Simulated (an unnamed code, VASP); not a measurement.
# Te2Mo in two plane-wave programs, part 2 of 2

Wanted: the spread between two codes on one cell, functional and k mesh. The cell is taken from a series of runs on this material, whose earlier steps may have relaxed, scaled, displaced or heated it; both programs get it as it stands.

VASP 6.6.1 and the unnamed code.

So far: The structure; VASP: zone-centre phonons, PBEsol.

## (3) the unnamed code: zone-centre phonons, PBEsol

Level of this step: the unnamed code beside VASP: Kohn-Sham DFT, plane waves, PBEsol (unnamed code).

The unnamed code runs on its PAW soft_1 files.

The same cell, functional, mesh and smearing now go to the unnamed code, which takes its cutoff from its data sets.

input.yaml reads:

```yaml
crystal:
  lattice:
    - [3.4296028271, 0.0, 0.0]
    - [-1.7148014135, 3.1186293317, 0.0]
    - [0.0, 0.0, 30.424]
  atoms:
    - { symbol: Mo, position: [0.0, 0.0, 0.328687878] }
    - { symbol: Te, position: [0.3285070956, 0.6570141911, 0.3886467143] }
    - { symbol: Te, position: [0.6714929044, 0.3429858089, 0.2687290417] }
  periodic: [true, true, false]
kpoints:
  mp_grid: { grid: [15, 15, 1] }
hamiltonian:
  xc: pbesol
  pseudopotentials: { kind: paw, paw: { folder: soft_1 }, xc_functional: pbe }
scf:
  occupations: { method: methfessel_paxton, width: 0.2 }
output:
  eigenvalues: true
phonons:
  method: dfpt
```

Run with:

```bash
dft run input.yaml --threads 4 --pin off --max-ram 16384MiB --backend cpu --events-out ev --progress --plain --runs-dir out
```

Numbers of over 12 decimals in the logs are rounded to 6 here.

Log:

```text
Warning: crystal.symmetry: narrowed to the stabiliser of the run's FFT grids — unitary ops 4 → 2. A phonons.method: dfpt run fills in the rows of the dynamical matrix that it does not solve by its symmetry operations, which is exact only for operations that map its FFT grids onto themselves: filled in by any other, the frequencies could depend on the order in which like atoms are typed, or, by more than the grids' own error, on where the crystal sits among the grids' points. Excluded: 2 operations. The run can therefore solve more perturbations, solve them on more k-points, or both, and cost more. [rest of the remark cut]
Engine: dft, aarch64-unknown-linux-gnu
Pseudopotentials: kind: paw
Pseudopotential: Mo, paw, valence charge 14, recommended cutoff 420 eV (normal), soft_1/Mo.paw
Pseudopotential: Te, paw, valence charge 16, recommended cutoff 420 eV (normal), soft_1/Te.paw
Functional definition: PBEsol
  exchange = pbesol_x
  correlation = pbesol_c
Crystal: 3 atoms, lattice volume = 325.405 Å³
Basis set: ecut = 420 eV, 6291 PW (Γ), exchange–correlation on 48×48×432 points (8 copies of the dense FFT grid, shifted against one another)
Bands: 28, of which v1, the nominal top of the filled ones, is band 23 counted from 1 (22 counted from 0)
Symmetry: 4 space group operations
k-points: 64 of 225 (irreducible under 2 space group operations, time reversal used)
Non-local potential: Mo, projectors of the file, l = 0: 3, l = 1: 2, l = 2: 2, l = 3: 1
Non-local potential: Te, projectors of the file, l = 0: 2, l = 1: 2, l = 2: 2, l = 3: 1
PAW form: soft (Blöchl's): semilocal exchange-correlation on the pseudo side does not see the compensation charge
PAW frozen core: Mo, regenerated for the run's functional, and the local potential with it (the file was generated under x = pbe(κ = 0.804, μ = 0.219515), c = pbe(β = 0.066725))
PAW frozen core: Te, regenerated for the run's functional, and the local potential with it (the file was generated under x = pbe(κ = 0.804, μ = 0.219515), c = pbe(β = 0.066725))
PAW one-centre angular grid: Mo, 590 points (default); XC on 64 Gauss nodes
PAW one-centre angular grid: Te, 590 points (default); XC on 64 Gauss nodes
Initial density: superposition of atomic densities (neutral atoms: chi_scale 0, normalization atom)
Initial wavefunctions: pseudopotential atomic-orbital guess
Functional: x = pbesol(κ = 0.804, μ = 0.123457), c = pbesol(β = 0.046)
SCF iter   1: F=—  HF=-18701.648303 eV  |F-HF|=—  |Δ(HF+E_count)|=         —  Δρ=2.41e-2  dr2=2.61e0  ethr=3.10e-3  ⟨swp⟩=15.3  Hψ=13670  notcnv=0
preconditioner: auto → LDOS  [metal: Δε(μ)=0.042 eV  Ē_g=7.614 eV  σ=0.200 eV  W_gap=0.17  n_scr=18 (ndim 8)  ℏωp=8.7 eV  f_vac=0.738  D(μ)=1.23/eV (n_scr^D=8)  β→1.0]
SCF iter   2: F=—  HF=-18701.294559 eV  |F-HF|=—  |Δ(HF+E_count)|=   3.54e-1  S|Δr|=    0.00e0  Δρ=1.87e-2  dr2=1.52e0  ethr=3.10e-3  ⟨swp⟩=4.0  Hψ=4961  notcnv=0
SCF iter   3: F=—  HF=-18700.923838 eV  |F-HF|=—  |Δ(HF+E_count)|=   3.71e-1  S|Δr|=    0.00e0  Δρ=3.46e-3  dr2=5.76e-2  ethr=3.10e-3  ⟨swp⟩=4.2  Hψ=4742  notcnv=0
SCF iter   4: F=—  HF=-18700.912954 eV  |F-HF|=—  |Δ(HF+E_count)|=   1.09e-2  S|Δr|=    0.00e0  Δρ=5.80e-4  dr2=1.15e-3  ethr=1.25e-4  ⟨swp⟩=3.8  Hψ=4241  notcnv=0
SCF iter   5: F=—  HF=-18700.912838 eV  |F-HF|=—  |Δ(HF+E_count)|=   1.16e-4  S|Δr|=    0.00e0  Δρ=1.90e-4  dr2=2.92e-4  ethr=2.50e-6  ⟨swp⟩=3.5  Hψ=4071  notcnv=0
SCF iter   6: F=—  HF=-18700.912815 eV  |F-HF|=—  |Δ(HF+E_count)|=   2.27e-5  S|Δr|=    0.00e0  Δρ=4.75e-5  dr2=9.25e-6  ethr=6.34e-7  ⟨swp⟩=3.8  Hψ=3937  notcnv=0
SCF iter   7: F=—  HF=-18700.912820 eV  |F-HF|=—  |Δ(HF+E_count)|=   5.07e-6  S|Δr|=    0.00e0  Δρ=1.19e-5  dr2=3.19e-7  ethr=2.01e-8  ⟨swp⟩=3.9  Hψ=4210  notcnv=0
SCF iter   8: F=—  HF=-18700.912911 eV  |F-HF|=—  |Δ(HF+E_count)|=   9.12e-5  S|Δr|=    0.00e0  Δρ=2.20e-6  dr2=1.38e-8  ethr=6.94e-10  ⟨swp⟩=3.9  Hψ=4475  notcnv=0
SCF iter   9: F=—  HF=-18700.912911 eV  |F-HF|=—  |Δ(HF+E_count)|=   3.64e-8  S|Δr|=    0.00e0  Δρ=5.49e-7  dr2=1.13e-9  ethr=2.99e-11  ⟨swp⟩=3.7  Hψ=4252  notcnv=0
SCF iter  10: F=—  HF=-18700.912911 eV  |F-HF|=—  |Δ(HF+E_count)|=   3.87e-9  S|Δr|=    0.00e0  Δρ=1.89e-7  dr2=1.31e-10  ethr=2.45e-12  ⟨swp⟩=3.3  Hψ=3948  notcnv=0
SCF iter  11: F=-18700.912911 eV  HF=-18700.912911 eV  |F-HF|=2.51e-10  |Δ(HF+E_count)|=   1.47e-9  S|Δr|=    0.00e0  Δρ=5.16e-8  dr2=9.07e-12  ethr=1.00e-12  ⟨swp⟩=15.5  Hψ=17474  notcnv=0
SCF 1 converged in 11 iterations: F = -18700.912911 eV  dr2 = 9.07e-12
  greatest PAW one-centre occupation: 0.998 electrons in one spin orbital (limit 2), on the Mo atom at site 0 (counted from 0), in its partial waves of l = 0
DFPT response loops at Γ: preconditioner auto → none (partly filled bands, converged f_vac=0.743); β = 0.50; Broyden in place of MSR1
SCF converged after 11 iterations
Stability not checked: this state was not tested for a lower state beside it, because cold or Methfessel-Paxton smearing, or corrected tetrahedra, fill the levels in a way that the test cannot read (fill_not_monotonic; see scf.lower_state_search)
Free energy (F): -18700.912911 eV
Harris-Foulkes:  -18700.912911 eV  (|F-HF|=2.51e-10)
Internal energy: -18700.916096 eV  (E = F + TS)
E sigma→0 (E₀):  -18700.913707 eV
Entropy (-TS):   0.003184 eV (1.061 meV/atom)
Fermi energy:    -4.251162 eV
Step filling:    the computed levels leave a gap of 0.0590 eV = 0.3 smearing widths at the electron count; against every level under it full and every level over it empty, smearing changes F+E_penalty+E_count by +1.329 meV and its σ→0 estimate by +0.533 meV
--- Per-component energies (eV) ---
  E_band       = -1364.018919
  E_kinetic    = 767.645180
  E_local      = -107002.958822  (includes V_loc(G=0)·N_el)
  E_nonlocal   = 288.998704
  E_hartree    = 52980.002370
  E_xc         = -417.754334
  E_vxc        = -422.375835  (∫ρ·V_xc dr)
  E_paw        = -12342.887105  (= ΣΔE_a)
  E_vpaw       = -955.332767  (= ΣTr[D̂ρ^β])
  E_aug_tail   = 0.000216  (compensation charges beyond the density's cutoff)
  E_ewald      = 47025.078773
  E_core_change = 0.958922  (= ΣΔE_core)
  E_smearing   = 0.003184  (= −TS)
  E_closure    = -0.000000  (closes the sum)
  Σ components = -18700.912911   (vs F -18700.912911, Δ=0.00e0)
--- Band table (eV; the first three rows and the last of 64) ---
  k-point 0: bands = [... 19 lower, -6.6924, -5.5366, -5.2826, -4.9310, -3.2314, -2.7140, -0.8535 (-0.8536°), -0.6354, ... 1 higher]
  k-point 1: bands = [... 19 lower, -6.6408, -5.5528, -5.4377, -5.0037, -3.4297, -2.6832, -1.3036 (-1.3036°), -0.6439, ... 1 higher]
  k-point 2: bands = [... 19 lower, -6.5095, -5.9515, -5.5400, -5.1606, -3.7223, -2.6546, -2.0793, -0.8533, ... 1 higher]
  k-point 63: bands = [... 19 lower, -7.7250, -7.4850, -6.7529, -4.5826, -4.1981, -3.1536, -2.8823, -1.1127, ... 1 higher]
  ° read free of the cell's end (the report's vacuum.weakly_bound_levels)
--- Phonons (Γ-DFPT): 9 representative perturbations + reference, on 64 of 225 k-points (Σ response iterations 37) ---
  ASR residual: 1.082e-4 → 0.000e0 eV/Å²; symmetrization residual: 5.960e-5 eV/Å²
  The last average, over the group as it would stand without the narrowing to the FFT grids, took up to 3.187e-5 eV/Å² of the zone centre's force constants
  ASR residual per site (eV/Å²): 9.59e-5 8.57e-5 1.08e-4
  Γ frequencies (cm⁻¹): 0.00 0.00 0.00 110.95 113.46 159.22 164.11 177.59 251.52
  non-analytic LO–TO correction: not included (Born effective charges unavailable; polar crystals: no LO–TO splitting at Γ)
```

Wall time 2.8 min (4 threads of Arm Neoverse V1, shared host); peak memory 2.1 GiB.

The column dr2 measures how far the density is from self-consistency, as an energy; F and HF (Harris–Foulkes) agree once it is small.

## (4) Differences

Known differences besides the potentials themselves: the unnamed code cuts the interaction across the vacuum, VASP repeats the sheet with a dipole correction (LDIPOL); the data sets hold 46 valence electrons in the unnamed code (on its PAW soft_1 files) and 26 in VASP; the cutoff is 420 eV in the unnamed code and 500 eV in VASP; the unnamed code makes its cores anew for this functional, VASP keeps those of its PBE data sets. Total energies have different zeros and are not compared.

Compared:

| quantity | unnamed code | VASP | difference |
| --- | --- | --- | --- |
| frequency 1 of the sorted lists (cm⁻¹) | 0.0 | -117.6 | +117.6 |

That frequency is where the two lists differ most. Here are all the zone-centre modes by rising frequency (cm⁻¹; imaginary ones negative). Three are rigid translations and should lie at zero:

| program | modes |
| --- | --- |
| unnamed code | 0.0, 0.0, 0.0, 111.0, 113.5, 159.2, 164.1, 177.6, 251.5 |
| VASP | -117.6, -0.1, -0.1, 111.0, 113.7, 159.7, 164.6, 177.8, 356.9 |

Not compared: the zone-centre modes one by one (VASP has an acoustic mode far from zero). Where the cell holds vacuum, a pressure given here is an average over it and none of the material.

## (5) What came out

```yaml
difference_in_frequency_1_of_the_sorted_lists_zone_centre_phonons_pbesol: 118 cm⁻¹
```

What this shows: The difference in frequency 1 of the sorted lists is 118 cm⁻¹ (zone-centre phonons, PBEsol). The data sets hold unlike numbers of valence electrons (46 in the unnamed code and 26 in VASP), so part of the differences may come from the potentials. What causes the difference of the zone-centre phonons, PBEsol pair stays open here. How closely two codes agree says nothing of how well the functional describes the real material.

## Rerun: the dipole correction in a response run

The run discussed here is shown in an earlier part, not in this one.

The input of VASP's phonon run of Te2Mo at PBEsol combines linear response (IBRION = 8) with the dipole correction (LDIPOL). VASP doesn't warn of that, but in this version the combination can spoil the modes that move atoms along the normal. The modes show it: a free slab can be moved in any direction at no cost, so three of them must be zero, yet only two lie within 10 cm⁻¹ of zero.

The rerun leaves the dipole correction out. Changes to INCAR:

```diff
-LDIPOL = .TRUE.
-IDIPOL = 3
-DIPOL = 0.5 0.5 0.329
-LVHAR = .TRUE.
-KPAR = 2
+KPAR = 16
```

KPAR shares the k points among the ranks. Before and after:

| run | LDIPOL |
| --- | --- |
| first run | on |
| rerun | off |
| finite displacements | on |

The modes in cm⁻¹, with imaginary ones negative and each column sorted, so that a row need not be the same vibration throughout:

| no. | first run | rerun | finite displacements | unnamed code, unchanged |
| --- | --- | --- | --- | --- |
| 1 | -117.6 | -0.1 | -0.1 | 0.0 |
| 2 | -0.1 | -0.1 | -0.1 | 0.0 |
| 3 | -0.1 | 0.0 | 0.0 | 0.0 |
| 4 | 111.0 | 111.0 | 111.0 | 111.0 |
| 5 | 113.7 | 113.7 | 113.5 | 113.5 |
| 6 | 159.7 | 159.7 | 159.7 | 159.2 |
| 7 | 164.6 | 164.3 | 164.2 | 164.1 |
| 8 | 177.8 | 177.7 | 177.7 | 177.6 |
| 9 | 356.9 | 252.5 | 252.4 | 251.5 |

Finite displacements (IBRION = 6) are an independent check, and do work with the dipole correction. Row by row, the rerun and that check differ by at most 0.3 cm⁻¹. The first run was on 2 MPI ranks of AMD EPYC 7R43 (Zen 3), shared host. The new runs used another build of VASP 6.6.1, on 16 MPI ranks of AMD EPYC (Zen 3) in a virtual machine, shared host.

Row by row, the first run and the rerun differ most at no. 1 (-117.6 against -0.1 cm⁻¹) and no. 9 (356.9 against 252.5 cm⁻¹). Row by row, the rerun and the unnamed code differ by at most 1.0 cm⁻¹. These values supersede the first ones. Other numbers and conclusions above still rest on the first settings, and may be off too.

[Lines on the potential files, build, host, timing and source positions are cut from VASP's logs without a mark.]

[Logs are printed without paths, hosts, clocks, repeated set-up lines and the standing remarks that a program may print on its own settings, such as how far it seeks lower states.]

[Hosts, paths, dates, database ids (printed as entryN), source tags and the programs' standing remarks are cut or masked in the printed files.]

[VASP runs that did not converge can be left out without a line of their own.]
